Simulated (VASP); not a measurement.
The system is Mg3CdS2.

```
CELL_PARAMETERS angstrom
3.37785 0.00000 0.00000
0.00000 3.37785 0.00000
0.00000 0.00000 10.22689
ATOMIC_POSITIONS crystal
Mg 0.00000 0.00000 0.83907
Mg 0.00000 0.00000 0.16093
Mg 0.00000 0.00000 0.50000
Cd 0.50000 0.50000 0.00000
S 0.50000 0.50000 0.32482
S 0.50000 0.50000 0.67518
```

```yaml
Program: VASP 6.6.1
Task: relaxation of cell and atoms
Functional: PBE
Potentials_or_basis: VASP PAW PBE potentials, release 64 (Mg_sv, Cd_sv_GW, S)
Cutoff: 600 eV
k_mesh: 5 × 5 × 2
Occupations: gaussian, width 0.2 eV
Spin: no spin polarisation
```

At the start: pressure -1.4 GPa; volume 19.45 Å³/atom.

Task: How do energy, volume and symmetry change on relaxing?

Result: Over 15 steps the energy falls by 95.2 meV/atom and the volume is 18.99 Å³/atom (-2.4 %); space group P4/mmm (No. 123, to 0.05 Å).

Step by step:
```
step  energy change (eV)  largest force (eV/Å)  pressure (GPa)  volume (Å³)
   1              0.0000                1.4741           -1.42       116.69
   2             -0.2371                1.1182           -0.50       113.78
   3             -0.4272                0.3475            2.24       107.96
   4             -0.4294                0.4899            1.81       108.64
   5             -0.4297                0.4373            1.97       108.38
   6             -0.4962                0.1525           -0.24       112.18
   7             -0.5010                0.1030           -0.92       113.59
   8             -0.5324                0.1724           -0.14       112.41
   9             -0.5400                0.2255            0.80       111.12
  10             -0.5409                0.2135            0.55       111.45
  11             -0.5532                0.1523            0.11       112.51
  12             -0.5620                0.0858           -0.37       114.03
  13             -0.5607                0.0735           -1.23       117.04
  14             -0.5655                0.0742           -0.66       115.03
  15             -0.5715                0.0241            0.17       113.93
```

Final structure:
```
CELL_PARAMETERS angstrom
3.30846 0.00000 0.00000
0.00000 3.30846 0.00000
0.00000 0.00000 10.40886
ATOMIC_POSITIONS crystal
Mg 0.00000 0.00000 0.79533
Mg 0.00000 0.00000 0.20467
Mg 0.00000 0.00000 0.50000
Cd 0.50000 0.50000 0.00000
S 0.50000 0.50000 0.34270
S 0.50000 0.50000 0.65730
```

Caveat: the k points lie up to 0.38 Å⁻¹ apart in the final cell; the cutoff is under 1.25 times the usual one of these potentials, so pressure, stress and relaxed cells hold a basis-set (Pulay) error; the relaxation stopped at a loose force limit of 0.08 eV/Å, so its end isn't a converged minimum.

A closer look at the VASP input:

A setting needs another look in the VASP run above. ENCUT = 600 eV leaves little margin over the default cutoff (ENMAX) of the Mg_sv potential. An incomplete basis shows most in the stress, where it acts as a false pressure (Pulay stress), and so also in a relaxed cell. The usual choice for stresses is about 1.3 times the largest ENMAX.

The run was repeated with this line in the INCAR, all else as before:

```
ENCUT = 650
```

|  | first run | second run |
| --- | --- | --- |
| relaxed volume per atom (Å³) | 18.99 | 19.05 |
| relaxed length of the first cell vector (Å) | 3.308 | 3.309 |
| relaxed length of the third cell vector (Å) | 10.409 | 10.440 |

Here the values hardly move, which could only be known by checking.

Both runs used VASP 6.6.1, the later one in a build with local bug fixes that don't change this comparison. The second took 12 min on one core of an Intel Xeon 6975P-C, on a shared host.

The run was started with:

```sh
cat potpaw_PBE.64/Mg_sv/POTCAR potpaw_PBE.64/Cd_sv_GW/POTCAR potpaw_PBE.64/S/POTCAR > POTCAR
mpirun -np 1 vasp_std > vasp.out
```
